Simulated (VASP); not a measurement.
# SnH in VASP: a series of runs

SnH is run at these levels: PBEsol, LDA; tasks: relaxation of cell and atoms.

All numbers are computed with VASP 6.6.1; they aren't measurements. Logs are shortened: lines on timing, memory, paths and dates and some standing lists are left out, and cuts for length are marked.

### 1 The cell of the first run

The cell holds a slab with vacuum, 4 atoms: a = 4.713 Å, b = 4.713 Å, c = 32.367 Å, α = 90.00°, β = 90.00°, γ = 120.00°.

### 2 Relaxation of cell and atoms, PBEsol

Contents of INCAR:

```
SYSTEM = SnH
  PREC = Accurate
  ENCUT = 600
  EDIFF = 1E-7
  ISMEAR = -1
  SIGMA = 0.02
  LREAL = .FALSE.
  LASPH = .TRUE.
  NELM = 60
  ALGO = Normal
  ISIF = 3
  LWAVE = .FALSE.
  LCHARG = .FALSE.
  LDIPOL = .TRUE.
  IDIPOL = 3
  DIPOL = 0.5 0.5 0.309
  GGA = PS
  IBRION = 2
  NSW = 80
  EDIFFG = -0.005
```

Contents of KPOINTS:

```
regular mesh
0
G
  6 6 1
  0 0 0
```

Contents of POSCAR:

```
SnH
1.0
    4.7134077422      0.0000000000      0.0000000000
   -2.3567038711      4.0819308431      0.0000000000
    0.0000000000      0.0000000000     32.3669333360
Sn H
2 2
Direct
    0.3333333333      0.6666666667      0.3216805084
    0.6666666667      0.3333333333      0.2962340711
    0.3333333333      0.6666666667      0.3753505311
    0.6666666667      0.3333333333      0.2425640483
```

Potentials or basis: VASP PAW PBE potentials, release 64 (Sn_d, H).

Run with:

```console
cat potpaw_PBE.64/Sn_d/POTCAR potpaw_PBE.64/H/POTCAR > POTCAR
mpirun -np 1 vasp_std > vasp.out
```

OUTCAR:

```text
SYSTEM = SnH
   PREC = Accurate
   ENCUT = 600
   EDIFF = 1E-7
   ISMEAR = -1
   LREAL = .FALSE.
   LASPH = .TRUE.
   NELM = 60
   ISIF = 3
   GGA = PS
   IBRION = 2
   NSW = 80
   EDIFFG = -0.005

 ion  position               nearest neighbor table
   1  0.333  0.667  0.322-   3 1.74   2 2.84   2 2.84   2 2.84
   2  0.667  0.333  0.296-   4 1.74   1 2.84   1 2.84   1 2.84
   3  0.333  0.667  0.375-   1 1.74
   4  0.667  0.333  0.243-   2 1.74

  LATTYP: Found a hexagonal cell.
 ALAT       =     4.7134077422
 C/A-ratio  =     6.8669920165

  Lattice vectors:

 A1 = (   4.7134077422,   0.0000000000,   0.0000000000)
 A2 = (  -2.3567038711,   4.0819308431,   0.0000000000)
 A3 = (   0.0000000000,   0.0000000000,  32.3669333360)

Analysis of symmetry for initial positions (statically):
=====================================================================
 Subroutine PRICEL returns:
 Original cell was already a primitive cell.

 Routine SETGRP: Setting up the symmetry group for a
 hexagonal supercell.

 Subroutine GETGRP returns: Found 12 space group operations
 (whereof  6 operations were pure point group operations)
 out of a pool of 24 trial point group operations.

The static configuration has the point symmetry C_3v.
 The point group associated with its full space group is D_3d.

Analysis of symmetry for dynamics (positions and initial velocities):
=====================================================================
 Subroutine PRICEL returns:
 Original cell was already a primitive cell.

 Routine SETGRP: Setting up the symmetry group for a
 hexagonal supercell.

 Subroutine GETGRP returns: Found 12 space group operations
 (whereof  6 operations were pure point group operations)
 out of a pool of 24 trial point group operations.

The dynamic configuration has the point symmetry C_3v.
 The point group associated with its full space group is D_3d.

 Subroutine INISYM returns: Found 12 space group operations
 (whereof  6 operations are pure point group operations),
 and found     1 'primitive' translations

----------------------------------------------------------------------------------------

                                     Primitive cell

  volume of cell :     622.7335

  direct lattice vectors                    reciprocal lattice vectors
     4.713407742  0.000000000  0.000000000     0.212160724  0.122491051  0.000000000
    -2.356703871  4.081930843  0.000000000     0.000000000  0.244982102  0.000000000
     0.000000000  0.000000000 32.366933336     0.000000000  0.000000000  0.030895729

  length of vectors
     4.713407742  4.713407742 32.366933336     0.244982102  0.244982102  0.030895729

  position of ions in fractional coordinates (direct lattice)
     0.333333333  0.666666667  0.321680508
     0.666666667  0.333333333  0.296234071
     0.333333333  0.666666667  0.375350531
     0.666666667  0.333333333  0.242564048

  ion indices of the primitive-cell ions
   primitive index   ion index
                 1           1
                 2           2
                 3           3
                 4           4

----------------------------------------------------------------------------------------

 KPOINTS: regular mesh

Automatic generation of k-mesh.
 Grid dimensions read from file:
 generate k-points for:    6    6    1

 Generating k-lattice:

  Cartesian coordinates                     Fractional coordinates (reciprocal lattice)
     0.035360121  0.020415175  0.000000000     0.166666667  0.000000000  0.000000000
     0.000000000  0.040830350  0.000000000     0.000000000  0.166666667  0.000000000
     0.000000000  0.000000000  0.030895729     0.000000000  0.000000000  1.000000000

  Length of vectors
     0.040830350  0.040830350  0.030895729

  Shift w.r.t. Gamma in fractional coordinates (k-lattice)
     0.000000000  0.000000000  0.000000000

 Subroutine IBZKPT returns following result:
 ===========================================

 Found      7 irreducible k-points:

 Following reciprocal coordinates:
            Coordinates               Weight
  0.000000  0.000000  0.000000      1.000000
  0.166667  0.000000  0.000000      6.000000
  0.333333  0.000000  0.000000      6.000000
  0.500000  0.000000  0.000000      3.000000
  0.166667  0.166667  0.000000      6.000000
  0.333333  0.166667  0.000000     12.000000
  0.333333  0.333333  0.000000      2.000000
   k-points           NKPTS =      7   k-points in BZ     NKDIM =      7   number of bands    NBANDS=     19
   number of dos      NEDOS =    301   number of ions     NIONS =      4
   total plane-waves  NPLWV = 432000
   dimension x,y,z NGX =    40 NGY =   40 NGZ =  270
   dimension x,y,z NGXF=    80 NGYF=   80 NGZF=  540
   ions per type =               2   2
   NGX,Y,Z   is equivalent  to a cutoff of  14.11, 14.11, 13.87 a.u.
   NGXF,Y,Z  is equivalent  to a cutoff of  28.22, 28.22, 27.74 a.u.
 SYSTEM =  SnH
   PREC   = accura    normal or accurate (medium, high low for compatibility)
   ISTART =      0    job   : 0-new  1-cont  2-samecut
   ICHARG =      2    charge: 1-file 2-atom 10-const
   ISPIN  =      1    spin polarized calculation?
   LNONCOLLINEAR =      F non collinear calculations
   LSORBIT =      F    spin-orbit coupling
   LASPH  =      T    aspherical Exc in radial PAW
   ENCUT  =  600.0 eV  44.10 Ry    6.64 a.u.   9.41  9.41 64.64*2*pi/ulx,y,z
   NELM   =     60;   NELMIN=  2; NELMDL= -5     # of ELM steps
   EDIFF  = 0.1E-06   stopping-criterion for ELM
   LREAL  =      F    real-space projection
   EDIFFG = -.5E-02   stopping-criterion for IOM
   NSW    =     80    number of steps for IOM
   IBRION =      2    ionic relax: 0-MD 1-quasi-New 2-CG
   NFREE  =      1    steps in history (QN), initial steepest desc. (CG)
   ISIF   =      3    stress and relaxation
   ISYM   =      2    0-nonsym 1-usesym 2-fastsym
   POTIM  = 0.5000    time-step for ionic-motion
   TEBEG  =    0.0;   TEEND  =   0.0 temperature during run
   PSTRESS=    0.0 pullay stress
   NELECT =      30.0000    total number of electrons
   NUPDOWN=      -1.0000    fix difference up-down
   EMIN   =  10.00;   EMAX   =-10.00  energy-range for DOS
   EFERMI =   0.00;   METHOD = LEGACY
   ISMEAR =    -1;   SIGMA  =   0.02  broadening in eV -4-tet -1-fermi 0-gaus
   EFERMI_NEDOS =   21; number of points for ismear=-14 and -15
   IALGO  =     38    algorithm
   IMIX   =      4    mixing-type and parameters
     AMIX     =   0.40;   BMIX     =  1.00
     AMIX_MAG =   1.60;   BMIX_MAG =  1.00
  volume/ion in A,a.u.               =     155.68      1050.60
  Fermi-wavevector in a.u.,A,eV,Ry     =   0.595682  1.125676  4.827852  0.354837
  Thomas-Fermi vector in A             =   1.645740
   LORBIT       =      0    0 simple, 1 ext, 2 COOP (PROOUT), +10 PAW based schemes
   GGA     = PS    functional components
   LHFCALC =     F    Hartree Fock is set to
   AEXX    =    0.0000 exact exchange contribution
   IVDW    =     0    specifies the selected vdW correction
   LEPSILON=     F    determine dielectric tensor
   LRPA    =     F    only Hartree local field effects (RPA)
 conjugate gradient relaxation of ions
 non-spin polarized calculation
  energy-cutoff  :      600.00
  volume of cell :      622.73
 maximum number of plane-waves:     20877
 NGX is ok and might be reduce to    40
   NGX = 19   NGY = 19   NGZ =129

--------------------------------------- Ionic step        1  -------------------------------------------

 number of electron      29.9999999 magnetization

 Free energy of the ion-electron system (eV)
  ---------------------------------------------------
  ext. energy  EPLUGINS =         0.00000000
  ---------------------------------------------------
  free energy    TOTEN  =       -14.11810500 eV

  energy without entropy =      -14.11810376  energy(sigma->0) =      -14.11810438

------------------------ aborting loop because EDIFF is reached ----------------------------------------

  FORCE on cell =-STRESS in cart. coord.  units (eV):
  Direction    XX          YY          ZZ          XY          YZ          ZX
  --------------------------------------------------------------------------------------
  -------------------------------------------------------------------------------------
  Total       -0.9623447     -0.9623447     -0.5182112      0.0000000      0.0000000     -0.0000000
  in kB       -2.4759337     -2.4759337     -1.3332609      0.0000000      0.0000000     -0.0000000
  external PRESSURE =      -2.0950428 kB  Pullay stress =       0.0000000 kB
[... 61 lines left out ...]
  energy  without entropy=      -14.1344180285  energy(sigma->0) =      -14.13441806

--------------------------------------- Ionic step        3  -------------------------------------------

 number of electron      30.0000004 magnetization

 dipolmoment           0.000000      0.000000      0.000000 electrons x Angstroem

------------------------ aborting loop because EDIFF is reached ----------------------------------------

  FORCE on cell =-STRESS in cart. coord.  units (eV):
  Direction    XX          YY          ZZ          XY          YZ          ZX
  --------------------------------------------------------------------------------------
  -------------------------------------------------------------------------------------
  Total       -0.1259158     -0.1259158      0.3226199      0.0000000     -0.0000000      0.0000000
  in kB       -0.3358584     -0.3358584      0.8605324      0.0000000     -0.0000000      0.0000000
  external PRESSURE =       0.0629385 kB  Pullay stress =       0.0000000 kB
[... 95 lines left out ...]
  FREE ENERGIE OF THE ION-ELECTRON SYSTEM (eV)
  ---------------------------------------------------
  free  energy   TOTEN  =       -14.1357682398 eV

  energy  without entropy=      -14.1357682152  energy(sigma->0) =      -14.13576823

 dipolmoment           0.000000     -0.000000      0.000000 electrons x Angstroem

--------------------------------------- Ionic step        6  -------------------------------------------

 number of electron      30.0000005 magnetization

------------------------ aborting loop because EDIFF is reached ----------------------------------------

  FORCE on cell =-STRESS in cart. coord.  units (eV):
  Direction    XX          YY          ZZ          XY          YZ          ZX
  --------------------------------------------------------------------------------------
  -------------------------------------------------------------------------------------
  Total       -0.0151964     -0.0151964      0.0279748      0.0000000     -0.0000000     -0.0000000
  in kB       -0.0405878     -0.0405878      0.0747172      0.0000000     -0.0000000     -0.0000000
  external PRESSURE =      -0.0021528 kB  Pullay stress =       0.0000000 kB
[... 23 lines left out ...]
  energy  without entropy=      -14.1360041625  energy(sigma->0) =      -14.13600417

--------------------------------------- Ionic step        7  -------------------------------------------

 number of electron      30.0000005 magnetization

 dipolmoment          -0.000000      0.000000     -0.000001 electrons x Angstroem

 Free energy of the ion-electron system (eV)
  ---------------------------------------------------
  ext. energy  EPLUGINS =         0.00000000
  ---------------------------------------------------
  free energy    TOTEN  =       -14.13623158 eV

  energy without entropy =      -14.13623156  energy(sigma->0) =      -14.13623157

 E-fermi :  -3.4324     XC(G=0):  -1.5425

 val. band max:       -3.7433636824   @ k =   0.0000   0.0000   0.0000
 cond. band min:      -3.1352972841   @ k =   0.0000   0.0000   0.0000
 fundamental gap:      0.6080663982
 Fermi energy:        -3.4323957482

 k-point     1 :       0.0000    0.0000    0.0000
  band No.  band energies     occupation
      1     -24.7359      2.00000
      2     -24.7359      2.00000
      3     -24.6239      2.00000
      4     -24.6239      2.00000
      5     -24.5965      2.00000
      6     -24.5151      2.00000
[... 11 lines left out ...]
     18      -0.2737      0.00000
     19      -0.1691      0.00000
[... 117 lines left out ...]
      5     -24.5211      2.00000
      6     -24.5183      2.00000
[... 11 lines left out ...]
     18       0.2020      0.00000
     19       1.7705      0.00000

------------------------ aborting loop because EDIFF is reached ----------------------------------------

 vacuum level on the upper side and lower side of the slab       (xc-potential included)        -0.056        -0.057

  FORCE on cell =-STRESS in cart. coord.  units (eV):
  Direction    XX          YY          ZZ          XY          YZ          ZX
  --------------------------------------------------------------------------------------
  -------------------------------------------------------------------------------------
  Total        0.0048798      0.0048798     -0.0004543     -0.0000000     -0.0000000     -0.0000000
  in kB        0.0130421      0.0130421     -0.0012142     -0.0000000     -0.0000000     -0.0000000
  external PRESSURE =       0.0082900 kB  Pullay stress =       0.0000000 kB

 VOLUME and BASIS-vectors are now :
 -----------------------------------------------------------------------------
  energy-cutoff  :      600.00
  volume of cell :      599.47
      direct lattice vectors                 reciprocal lattice vectors
     4.631392237 -0.000000000  0.000000000     0.215917795  0.124660197  0.000000000
    -2.315696118  4.010903332 -0.000000000     0.000000000  0.249320394  0.000000000
     0.000000000 -0.000000000 32.270839779    -0.000000000  0.000000000  0.030987728
[... 10 lines left out ...]
  FREE ENERGIE OF THE ION-ELECTRON SYSTEM (eV)
  ---------------------------------------------------
  free  energy   TOTEN  =       -14.1362315754 eV

  energy  without entropy=      -14.1362315626  energy(sigma->0) =      -14.13623157

 reached required accuracy - stopping structural energy minimisation

 vacuum level on the upper side and lower side of the slab         1.142         1.141
```

Run time: 12 min. Hardware: 1 thread of AMD EPYC 9R45 (Zen 5), shared host; peak memory 0.95 GiB.

Results:

```
Free energy                           : -14.1362 eV
Relaxed cell                          : a = 4.631 Å, b = 4.631 Å, c = 32.271 Å, α = 90.00°, β = 90.00°, γ = 120.00°
Space group after relaxing (to 0.1 Å) : P-3m1 (No. 164)
Energy gained by relaxing             : 4.5 meV/atom
Ionic steps                           : 7
Band gap on the k mesh                : 0.61 eV
```

Forces in eV/Å, atoms in the order of the input:
```
Sn   0.000  0.000  0.000
Sn   0.000  0.000  0.000
H    0.000  0.000  0.002
H    0.000  0.000 -0.002
```

The path:
```
step  energy change (eV)  largest force (eV/Å)  pressure (GPa)  volume (Å³)
   1              0.0000                0.1102           -0.21       622.73
   2             -0.0163                0.0510           -0.04       604.56
   3             -0.0169                0.0874            0.01       600.67
   4             -0.0172                0.1329           -0.01       599.52
   5             -0.0177                0.0518            0.00       600.04
   6             -0.0179                0.0366            0.00       599.87
   7             -0.0181                0.0020            0.00       599.47
```

Final structure:
```
Sn H
1.0
     4.63139    0.00000    0.00000
    -2.31570    4.01090    0.00000
     0.00000    0.00000   32.27084
Sn H
2 2
Direct
  0.33333 0.66667 0.32178
  0.66667 0.33333 0.29613
  0.33333 0.66667 0.37527
  0.66667 0.33333 0.24265
```

Caveat: the PAW data sets were made with another functional, which shifts forces and pressure a little; spin-orbit coupling is left out, which moves the levels of the heavy elements.

[end of part 1 of 2]

A second look at the settings:

A setting needs another look in one of the VASP runs behind these results (SnH, PBEsol, 6×6×1 mesh). ISIF = 3 relaxes the whole cell, including the vector across the vacuum. That length has no physical value to relax to, so the relaxed volume means nothing, and if the vacuum shrinks the periodic images begin to interact. Only the in-plane vectors should relax.

The run was repeated with this line in the INCAR, all else as before:

```
LATTICE_CONSTRAINTS = .TRUE. .TRUE. .FALSE.
```

|  | first run | second run |
| --- | --- | --- |
| length of the vector across the vacuum (Å) | 32.271 | 32.367 |
| relaxed length of the first cell vector (Å) | 4.631 | 4.633 |
| relaxed length of the second cell vector (Å) | 4.631 | 4.633 |
| gap on the k mesh (eV) | 0.61 | 0.60 |

The first run's third vector and volume are artefacts of the relaxation. The in-plane vectors agree to 0.002 Å, so those stand.

Both runs used VASP 6.6.1, the later one in a build with local bug fixes that don't change this comparison. The second took 17 min on one core of an Intel Xeon Platinum 8375C, on a shared host.
